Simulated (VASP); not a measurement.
# Quasiparticle energies of MgO (Periclase) in VASP, part 3 of 4

Wanted: how far GW moves the Kohn-Sham levels of MgO (Periclase). The cell is of the rock-salt type, one of the forms listed for this formula. The start is a cell from a database of measured crystal structures.

VASP 6.6.1, plane waves and PAW; the level of theory is named at each step.

So far, quasiparticle gap on the mesh (eV): step 3 (G0W0, bands in the sums 24) 7.09; step 5 (G0W0, bands in the sums 32) 7.16; step 7 (G0W0, bands in the sums 40) 7.18; step 9 (G0W0, bands in the sums 56) 7.22.

The database entry behind the starting cell differs from later determinations by our own check (about 0.1 % long), so it need not match the best structure at ambient conditions.

### 10. Empty bands

This step: PBE; plane waves and PAW (Mg_GW, O_GW) (VASP 6.6.1).

The empty bands are made again, for the run that follows.

INCAR

```
SYSTEM = MgO
PREC = Accurate
ENCUT = 440
ISMEAR = 0
SIGMA = 0.01
LREAL = .FALSE.
GGA = PE
NBANDS = 64
ALGO = Exact
NELM = 1
LWAVE = .TRUE.
LCHARG = .FALSE.
LOPTICS = .TRUE.
NEDOS = 1000
CSHIFT = 0.1
```

POSCAR

```
MgO
1.0
    0.0000000000      2.1085000000      2.1085000000
    2.1085000000      0.0000000000      2.1085000000
    2.1085000000      2.1085000000      0.0000000000
Mg O
1 1
Direct
    0.0000000000      0.0000000000      0.0000000000
    0.5000000000      0.5000000000      0.5000000000
```

KPOINTS

```
Automatic mesh
0
Gamma
4 4 4
0 0 0
```

Potentials, in the order of the species: Mg_GW and O_GW (PBE family, release 64).

On the command line:

```console
$ mpirun -np 8 vasp_std
```

The log of the run:

```text
[banner, memory and clock lines left out]
running    8 mpi-ranks, on    1 nodes
[...]
[... a notice as in an earlier step ...]

 LDA part: xc-table for (Slater+PW92), standard interpolation
 found WAVECAR, reading the header
  number of bands has changed, file:    10 present:    64
  trying to continue reading WAVECAR, but it might fail
 POSCAR, INCAR and KPOINTS ok, starting setup
[...]
reading WAVECAR
 random initialization beyond band           10
 the WAVECAR file was read successfully
 initial charge from wavefunction
 entering main loop
       N       E                     dE             d eps       ncg     rms          rms(c)
[... 1 cycle as in an earlier step ...]
   1 F= -.11905864E+02 E0= -.11905864E+02  d E =-.142840E-55
 writing wavefunctions
 optical routines
 imaginary and real dielectric function
 recalculating local potential from charge density
 direction            1
 direction            2
 direction            3
```

The job ended after 1.2 s (8 MPI ranks of Intel Xeon 6975P-C (Granite Rapids), shared host; peak memory 0.82 GiB; 4.5 s of CPU time).

Parts of OUTCAR (step 10):

```text
[... 5 parts as in an earlier step ...]

[... 2 further parts left out ...]
[key lines of the parts left out:]
E-fermi :   3.2827
```

WAVECAR now holds 64 bands for 8 electrons.

### 11. G0W0, bands in the sums 64

This step: G0W0 on PBE; plane waves and PAW (Mg_GW, O_GW) (VASP 6.6.1).

The sums now run over 64 bands at the same response cutoff.

INCAR

```
SYSTEM = MgO
PREC = Accurate
ENCUT = 440
ISMEAR = 0
SIGMA = 0.01
LREAL = .FALSE.
GGA = PE
NBANDS = 64
ALGO = EVGW0
NELMGW = 1
ENCUTGW = 200
NOMEGA = 64
PRECFOCK = Fast
NBANDSGW = 16
LWAVE = .FALSE.
LCHARG = .FALSE.
```

POSCAR is that of step 10.

KPOINTS is that of step 10.

On the command line:

```console
$ mpirun -np 8 vasp_std
```

The log of the run:

```text
[banner, memory and clock lines left out]
running    8 mpi-ranks, on    1 nodes
[...]
[... a notice as in an earlier step ...]

 [... a notice as in an earlier step ...]

 LDA part: xc-table for (Slater+PW92), standard interpolation
 found WAVECAR, reading the header
 POSCAR, INCAR and KPOINTS ok, starting setup
[...]
reading WAVECAR
 the WAVECAR file was read successfully
 initial charge from wavefunction
 available memory per node:     61.81 GB, setting MAXMEM to     63295

[... 5 lines left out ...]
 the WAVEDER file was read successfully
energies w=
    0.000    0.000    0.641    0.000    1.280    0.000    1.916    0.000
    2.548    0.000    3.175    0.000    3.795    0.000    4.408    0.000
    5.013    0.000    5.611    0.000    6.200    0.000    6.781    0.000
[...]
total number of BLAS operations         29.11 Gflops
NQ=   4    0.2500    0.2500    0.0000,
|.........|.........|.........|.........|.........|.........|.........|.........
[... 15 lines left out ...]
|.........|.........|.........|.........|.........|.........|.........|.........
 performed        825000 updates of chi_q(r,r)
 total number of BLAS operations         96.30 Gflops
 resolving degeneracies of screened two electron integrals

 calculate QP shifts <psi_nk| G(iteration)W_0 |psi_nk>: iteration 1
 entering main loop
```

The job ended after 3.2 s (8 MPI ranks; peak memory 1.1 GiB).

From OUTCAR (step 11):

```text
 QP shifts <psi_nk| G(iteration)W_0 |psi_nk>: iteration 1
 for sc-GW calculations column KS-energies equals QP-energies in previous step
 and V_xc(KS)=  KS-energies - (<T + V_ion + V_H > + <T+V_H+V_ion>^1  + <V_x>^1)
 k-point   1 :       0.0000    0.0000    0.0000
  band No.  KS-energies  QP-energies   sigma(KS)   V_xc(KS)     V^pw_x(r,r')   Z            occupation Imag(sigma)
      1     -14.0781     -16.1332     -21.1894     -18.1235     -29.9032       0.6703       2.0000       1.1302
      2       3.1730       1.8962     -21.3498     -19.7183     -25.3016       0.7827       2.0000       0.0662
      3       3.1730       1.8962     -21.3498     -19.7183     -25.3016       0.7827       2.0000       0.0662
      4       3.1730       1.8962     -21.3498     -19.7183     -25.3016       0.7827       2.0000       0.0662
      5       7.8564       9.1430     -10.6100     -12.1583      -7.2643       0.8310       0.0000      -0.0574
      6      18.9482      20.1963      -7.5121      -9.0243      -3.0494       0.8253       0.0000      -0.0991
      7      18.9482      20.1963      -7.5121      -9.0243      -3.0494       0.8253       0.0000      -0.0991
      8      18.9482      20.1963      -7.5121      -9.0243      -3.0494       0.8253       0.0000      -0.0991
    ...

[... 1 part as in an earlier step ...]

[... 2 further parts left out ...]
[key lines of the parts left out:]
E-fermi :   5.5147
```

The gap is now 7.247 eV, +24 meV against the GW run before.

### 12. Empty bands

This step: PBE; plane waves and PAW (Mg_GW, O_GW) (VASP 6.6.1).

The empty bands are made again, for the run that follows.

INCAR

```
SYSTEM = MgO
PREC = Accurate
ENCUT = 440
ISMEAR = 0
SIGMA = 0.01
LREAL = .FALSE.
GGA = PE
NBANDS = 80
ALGO = Exact
NELM = 1
LWAVE = .TRUE.
LCHARG = .FALSE.
LOPTICS = .TRUE.
NEDOS = 1000
CSHIFT = 0.1
```

POSCAR is that of step 11.

KPOINTS is that of step 11.

On the command line:

```console
$ mpirun -np 8 vasp_std
```

The log of the run:

```text
[banner, memory and clock lines left out]
running    8 mpi-ranks, on    1 nodes
[...]
[... a notice as in an earlier step ...]

 LDA part: xc-table for (Slater+PW92), standard interpolation
 found WAVECAR, reading the header
  number of bands has changed, file:    10 present:    80
  trying to continue reading WAVECAR, but it might fail
 POSCAR, INCAR and KPOINTS ok, starting setup
[...]
reading WAVECAR
 random initialization beyond band           10
 the WAVECAR file was read successfully
 initial charge from wavefunction
 entering main loop
       N       E                     dE             d eps       ncg     rms          rms(c)
[... 1 cycle as in an earlier step ...]
   1 F= -.11905864E+02 E0= -.11905864E+02  d E =-.176695E-42
 writing wavefunctions
 optical routines
 imaginary and real dielectric function
 recalculating local potential from charge density
 direction            1
 direction            2
 direction            3
```

Wall time 1.2 s (8 MPI ranks); peak memory 0.85 GiB.

Parts of OUTCAR (step 12):

```text
  Total       -0.0308325     -0.0308325     -0.0308325      0.0000000     -0.0000000     -0.0000000
  in kB       -2.6349292     -2.6349292     -2.6349292      0.0000000     -0.0000000     -0.0000000
  external PRESSURE =      -2.6349292 kB  Pullay stress =       0.0000000 kB

[... 4 parts as in an earlier step ...]

[... 2 further parts left out ...]
[key lines of the parts left out:]
E-fermi :   3.2680
```

WAVECAR now holds 80 bands for 8 electrons.

### 13. G0W0, bands in the sums 80

This step: G0W0 on PBE; plane waves and PAW (Mg_GW, O_GW) (VASP 6.6.1).

The sums now run over 80 bands at the same response cutoff.

INCAR

```
SYSTEM = MgO
PREC = Accurate
ENCUT = 440
ISMEAR = 0
SIGMA = 0.01
LREAL = .FALSE.
GGA = PE
NBANDS = 80
ALGO = EVGW0
NELMGW = 1
ENCUTGW = 200
NOMEGA = 64
PRECFOCK = Fast
NBANDSGW = 16
LWAVE = .FALSE.
LCHARG = .FALSE.
```

POSCAR is that of step 12.

KPOINTS is that of step 12.

On the command line:

```console
$ mpirun -np 8 vasp_std
```

The log of the run:

```text
[banner, memory and clock lines left out]
running    8 mpi-ranks, on    1 nodes
[...]
[... a notice as in an earlier step ...]

 [... a notice as in an earlier step ...]

 LDA part: xc-table for (Slater+PW92), standard interpolation
 found WAVECAR, reading the header
 POSCAR, INCAR and KPOINTS ok, starting setup
[...]
reading WAVECAR
 the WAVECAR file was read successfully
 initial charge from wavefunction
 available memory per node:     61.99 GB, setting MAXMEM to     63473

[... 3 lines left out ...]

 calculate exact exchange contribution
 the WAVEDER file was read successfully
energies w=
    0.000    0.000    0.641    0.000    1.280    0.000    1.916    0.000
    2.549    0.000    3.175    0.000    3.796    0.000    4.409    0.000
    5.015    0.000    5.612    0.000    6.201    0.000    6.782    0.000
[...]
total number of BLAS operations         36.56 Gflops
NQ=   4    0.2500    0.2500    0.0000,
|.........|.........|.........|.........|.........|.........|.........|.........
[... 15 lines left out ...]
|.........|.........|.........|.........|.........|.........|.........|.........
 performed       1037000 updates of chi_q(r,r)
 total number of BLAS operations        120.85 Gflops
 resolving degeneracies of screened two electron integrals

 calculate QP shifts <psi_nk| G(iteration)W_0 |psi_nk>: iteration 1
 entering main loop
```

The job ended after 3.2 s (8 MPI ranks; peak memory 1.1 GiB).

Parts of OUTCAR (step 13):

```text
 QP shifts <psi_nk| G(iteration)W_0 |psi_nk>: iteration 1
 for sc-GW calculations column KS-energies equals QP-energies in previous step
 and V_xc(KS)=  KS-energies - (<T + V_ion + V_H > + <T+V_H+V_ion>^1  + <V_x>^1)
 k-point   1 :       0.0000    0.0000    0.0000
  band No.  KS-energies  QP-energies   sigma(KS)   V_xc(KS)     V^pw_x(r,r')   Z            occupation Imag(sigma)
      1     -14.0781     -16.1809     -21.2559     -18.1235     -29.9032       0.6713       2.0000       1.1130
      2       3.1730       1.8383     -21.4241     -19.7183     -25.3016       0.7825       2.0000       0.0680
      3       3.1730       1.8383     -21.4241     -19.7183     -25.3016       0.7825       2.0000       0.0680
      4       3.1730       1.8383     -21.4241     -19.7183     -25.3016       0.7825       2.0000       0.0680
      5       7.8564       9.1075     -10.6524     -12.1583      -7.2643       0.8308       0.0000      -0.0562
      6      18.9482      20.1613      -7.5538      -9.0243      -3.0494       0.8250       0.0000      -0.0999
      7      18.9482      20.1613      -7.5538      -9.0243      -3.0494       0.8250       0.0000      -0.0999
      8      18.9482      20.1613      -7.5538      -9.0243      -3.0494       0.8250       0.0000      -0.0999
    ...

[... 1 part as in an earlier step ...]

[... 2 further parts left out ...]
[key lines of the parts left out:]
E-fermi :   5.5147
```

The gap is now 7.269 eV, +22 meV against the GW run before.

### 14. Empty bands

This step: PBE; plane waves and PAW (Mg_GW, O_GW) (VASP 6.6.1).

The empty bands are made again, for the run that follows.

INCAR

```
SYSTEM = MgO
PREC = Accurate
ENCUT = 440
ISMEAR = 0
SIGMA = 0.01
LREAL = .FALSE.
GGA = PE
NBANDS = 104
ALGO = Exact
NELM = 1
LWAVE = .TRUE.
LCHARG = .FALSE.
LOPTICS = .TRUE.
NEDOS = 1000
CSHIFT = 0.1
```

POSCAR is that of step 13.

KPOINTS is that of step 13.

On the command line:

```console
$ mpirun -np 8 vasp_std
```

The log of the run:

```text
[banner, memory and clock lines left out]
running    8 mpi-ranks, on    1 nodes
[...]
[... a notice as in an earlier step ...]

 LDA part: xc-table for (Slater+PW92), standard interpolation
 found WAVECAR, reading the header
  number of bands has changed, file:    10 present:   104
  trying to continue reading WAVECAR, but it might fail
 POSCAR, INCAR and KPOINTS ok, starting setup
[...]
reading WAVECAR
 random initialization beyond band           10
 the WAVECAR file was read successfully
 initial charge from wavefunction
 entering main loop
       N       E                     dE             d eps       ncg     rms          rms(c)
[... 1 cycle as in an earlier step ...]
   1 F= -.11905864E+02 E0= -.11905864E+02  d E =-.410972E-35
 writing wavefunctions
 optical routines
 imaginary and real dielectric function
 recalculating local potential from charge density
 direction            1
 direction            2
 direction            3
```

It took 1.2 s on 8 MPI ranks; peak memory 0.84 GiB.

OUTCAR, selected parts (step 14):

```text
  Total       -0.0308325     -0.0308325     -0.0308325      0.0000000      0.0000000     -0.0000000
  in kB       -2.6349292     -2.6349292     -2.6349292      0.0000000      0.0000000     -0.0000000
  external PRESSURE =      -2.6349292 kB  Pullay stress =       0.0000000 kB

[... 4 parts as in an earlier step ...]

[... 2 further parts left out ...]
[key lines of the parts left out:]
E-fermi :   3.2586
```

WAVECAR now holds 104 bands for 8 electrons.

### 15. G0W0, bands in the sums 104

This step: G0W0 on PBE; plane waves and PAW (Mg_GW, O_GW) (VASP 6.6.1).

The sums now run over 104 bands at the same response cutoff.

INCAR

```
SYSTEM = MgO
PREC = Accurate
ENCUT = 440
ISMEAR = 0
SIGMA = 0.01
LREAL = .FALSE.
GGA = PE
NBANDS = 104
ALGO = EVGW0
NELMGW = 1
ENCUTGW = 200
NOMEGA = 64
PRECFOCK = Fast
NBANDSGW = 16
LWAVE = .FALSE.
LCHARG = .FALSE.
```

POSCAR is that of step 14.

KPOINTS is that of step 14.

On the command line:

```console
$ mpirun -np 8 vasp_std
```

The log of the run:

```text
[banner, memory and clock lines left out]
running    8 mpi-ranks, on    1 nodes
[...]
[... a notice as in an earlier step ...]

 [... a notice as in an earlier step ...]

 LDA part: xc-table for (Slater+PW92), standard interpolation
 found WAVECAR, reading the header
 POSCAR, INCAR and KPOINTS ok, starting setup
[...]
reading WAVECAR
 the WAVECAR file was read successfully
 initial charge from wavefunction
 available memory per node:     60.95 GB, setting MAXMEM to     62410

 The Fermi energy was updated, please check that it is located mid-gap
 values below the HOMO (VB) or above the LUMO (CB) will cause erroneous energies
 E-fermi :   5.5147

 calculate exact exchange contribution
 the WAVEDER file was read successfully
energies w=
    0.000    0.000    0.640    0.000    1.279    0.000    1.914    0.000
    2.546    0.000    3.172    0.000    3.792    0.000    4.404    0.000
    5.009    0.000    5.606    0.000    6.195    0.000    6.775    0.000
[...]
total number of BLAS operations         47.74 Gflops
NQ=   4    0.2500    0.2500    0.0000,
|.........|.........|.........|.........|.........|.........|.........|.........
[... 15 lines left out ...]
|.........|.........|.........|.........|.........|.........|.........|.........
 performed       1353000 updates of chi_q(r,r)
 total number of BLAS operations        157.67 Gflops
 resolving degeneracies of screened two electron integrals

 calculate QP shifts <psi_nk| G(iteration)W_0 |psi_nk>: iteration 1
 entering main loop
```

The job ended after 3.6 s (8 MPI ranks; peak memory 1.1 GiB; 24 s of CPU time).

OUTCAR, selected parts (step 15):

```text
 QP shifts <psi_nk| G(iteration)W_0 |psi_nk>: iteration 1
 for sc-GW calculations column KS-energies equals QP-energies in previous step
 and V_xc(KS)=  KS-energies - (<T + V_ion + V_H > + <T+V_H+V_ion>^1  + <V_x>^1)
 k-point   1 :       0.0000    0.0000    0.0000
  band No.  KS-energies  QP-energies   sigma(KS)   V_xc(KS)     V^pw_x(r,r')   Z            occupation Imag(sigma)
      1     -14.0781     -16.2305     -21.3272     -18.1235     -29.9032       0.6718       2.0000       1.1104
      2       3.1730       1.7732     -21.5074     -19.7183     -25.3016       0.7824       2.0000       0.0745
      3       3.1730       1.7732     -21.5074     -19.7183     -25.3016       0.7824       2.0000       0.0745
      4       3.1730       1.7732     -21.5074     -19.7183     -25.3016       0.7824       2.0000       0.0745
      5       7.8564       9.0686     -10.6995     -12.1583      -7.2643       0.8310       0.0000      -0.0545
      6      18.9482      20.1290      -7.5935      -9.0243      -3.0494       0.8253       0.0000      -0.0999
      7      18.9482      20.1290      -7.5935      -9.0243      -3.0494       0.8253       0.0000      -0.0999
      8      18.9482      20.1290      -7.5935      -9.0243      -3.0494       0.8253       0.0000      -0.0999
    ...

[... 1 part as in an earlier step ...]

[... 2 further parts left out ...]
[key lines of the parts left out:]
E-fermi :   5.5147
```

The gap is now 7.295 eV, +26 meV against the GW run before.

### 16. Empty bands

This step: PBE; plane waves and PAW (Mg_GW, O_GW) (VASP 6.6.1).

The empty bands are made again, for the run that follows.

INCAR

```
SYSTEM = MgO
PREC = Accurate
ENCUT = 440
ISMEAR = 0
SIGMA = 0.01
LREAL = .FALSE.
GGA = PE
NBANDS = 128
ALGO = Exact
NELM = 1
LWAVE = .TRUE.
LCHARG = .FALSE.
LOPTICS = .TRUE.
NEDOS = 1000
CSHIFT = 0.1
```

POSCAR is that of step 15.

KPOINTS is that of step 15.

On the command line:

```console
$ mpirun -np 8 vasp_std
```

The log of the run:

```text
[banner, memory and clock lines left out]
running    8 mpi-ranks, on    1 nodes
[...]
[... a notice as in an earlier step ...]

 LDA part: xc-table for (Slater+PW92), standard interpolation
 found WAVECAR, reading the header
  number of bands has changed, file:    10 present:   128
  trying to continue reading WAVECAR, but it might fail
 POSCAR, INCAR and KPOINTS ok, starting setup
[...]
reading WAVECAR
 random initialization beyond band           10
 the WAVECAR file was read successfully
 initial charge from wavefunction
 entering main loop
       N       E                     dE             d eps       ncg     rms          rms(c)
[... 1 cycle as in an earlier step ...]
   1 F= -.11905864E+02 E0= -.11905864E+02  d E =-.763636E-52
 writing wavefunctions
 optical routines
 imaginary and real dielectric function
 recalculating local potential from charge density
 direction            1
 direction            2
 direction            3
```

The job ended after 1.2 s (8 MPI ranks; peak memory 0.83 GiB).

OUTCAR, selected parts (step 16):

```text
 POSITION                                       TOTAL-FORCE (eV/Angst)
 -----------------------------------------------------------------------------------
      0.00000      0.00000      0.00000        -0.000000      0.000000     -0.000000
      2.10850      2.10850      2.10850         0.000000     -0.000000      0.000000
 -----------------------------------------------------------------------------------
    total drift:                                0.000000      0.000000      0.000000

[... 4 parts as in an earlier step ...]

[... 2 further parts left out ...]
[key lines of the parts left out:]
E-fermi :   3.2788
```

WAVECAR now holds 128 bands for 8 electrons.

### A fault in the set-up: too few frequencies

The main run discussed here is shown in an earlier part, not in this one.

VASP gave no warning about it, but the frequency grid of the run of G0W0 on PBE for MgO with 32 bands and a gap of 7.165 eV is coarse. NOMEGA = 64 has to cover frequencies up to 245 eV, and near 10 eV its points are 0.54 eV apart. A coarse grid also brings a wide broadening, because the default CSHIFT goes as OMEGAMAX/NOMEGA, and that shifts the quasiparticle levels.

The cure is more frequencies, with the end of the grid's dense part (OMEGAMAX) set by hand. CSHIFT is fixed as well, or the broadening would change with every grid. After a fresh ground state and empty bands, the GW step runs with these changes:

```diff
-NOMEGA = 64
+NOMEGA = 384
+MAXMEM = 1400
+OMEGAMAX = 30
+CSHIFT = 0.2
```

MAXMEM only caps each rank's memory. Started by `mpirun -np 4 vasp_std`, it gives these band edges in OUTCAR:

```text
 k-point   1 :       0.0000    0.0000    0.0000
  band No.  KS-energies  QP-energies   sigma(KS)   V_xc(KS)     V^pw_x(r,r')   Z            occupation Imag(sigma)
    ...
      4       3.1730       2.1586     -21.0208     -19.7183     -25.3016       0.7789       2.0000       0.0415
      5       7.8564       9.2876     -10.4428     -12.1583      -7.2643       0.8343       0.0000      -0.0287
```

One finer run alone wouldn't show convergence, so it is part of a series:

| run | NOMEGA | OMEGAMAX (eV) | CSHIFT (eV) | spacing near 10 eV (eV) | gap (eV) | wall time |
| --- | --- | --- | --- | --- | --- | --- |
| first run | 64 | default | default | 0.54 | 7.165 | 2.4 s |
| the same again | 64 | default | default | 0.54 | 7.165 | 8 s |
| test | 192 | 30 | 0.4 | 0.30 | 7.138 | 12 s |
| test | 192 | 30 | 0.2 | 0.30 | 7.132 | 12 s |
| rerun | 384 | 30 | 0.2 | 0.15 | 7.129 | 20 s |

Doubling the grid from 192 to 384 points moves the gap by 3 meV. Halving the broadening from 0.4 to 0.2 eV moves it by 6 meV. The rerun is thus converged in the frequency integration to about 0.02 eV. The first run was on 8 MPI ranks of Intel Xeon 6975P-C (Granite Rapids), shared host. The new runs used another build of VASP 6.6.1, on 4 MPI ranks of AMD EPYC (Zen 3) in a virtual machine, shared host.

Each of these GW runs was repeated in this way:

| run | first gap (eV) | rerun (eV) | change (eV) | NOMEGA | last doubling (eV) | wall time, on various hosts |
| --- | --- | --- | --- | --- | --- | --- |
| G0W0 on PBE, 24 bands | 7.089 | 7.078 | -0.011 | 64 → 384 | -0.002 | 2.4 s (8 ranks) → 18 s (4 ranks) |
| G0W0 on PBE, 32 bands | 7.165 | 7.129 | -0.036 | 64 → 384 | -0.003 | 2.4 s (8 ranks) → 20 s (4 ranks) |
| G0W0 on PBE, 40 bands | 7.184 | 7.156 | -0.028 | 64 → 384 | -0.005 | 2.6 s (8 ranks) → 21 s (4 ranks) |
| G0W0 on PBE, 56 bands | 7.223 | 7.210 | -0.012 | 64 → 384 | +0.002 | 2.8 s (8 ranks) → 16 s (4 ranks) |
| G0W0 on PBE, 64 bands (step 11) | 7.247 | 7.234 | -0.013 | 64 → 384 | -0.001 | 3.2 s (8 ranks) → 19 s (4 ranks) |
| G0W0 on PBE, 80 bands (step 13) | 7.269 | 7.258 | -0.011 | 64 → 384 | -0.001 | 3.2 s (8 ranks) → 19 s (4 ranks) |
| G0W0 on PBE, 104 bands (step 15) | 7.295 | 7.283 | -0.013 | 64 → 384 | -0.001 | 3.6 s (8 ranks) → 24 s (4 ranks) |

The coarse grids put every gap too high, by 0.01 to 0.04 eV. The reruns' values replace them. Differences between these gaps change by up to 0.025 eV. Anything else that rests on VASP's first quasiparticle levels still carries the first grid's error. The reruns keep the bands, response cutoff and k mesh of the first, so they say nothing about convergence in those.

[end of part 3 of 4]

[Lines on the potential files, build, host, timing and source positions are cut from VASP's logs without a mark.]

[Logs are printed without paths, hosts, clocks, repeated set-up lines and the standing remarks that a program may print on its own settings, such as how far it seeks lower states.]

[Hosts, paths, dates, database ids (printed as entryN), source tags and the programs' standing remarks are cut or masked in the printed files.]

[Pressures printed for these runs are not shown converged in the cutoff: they can be off by several GPa and have the wrong sign.]
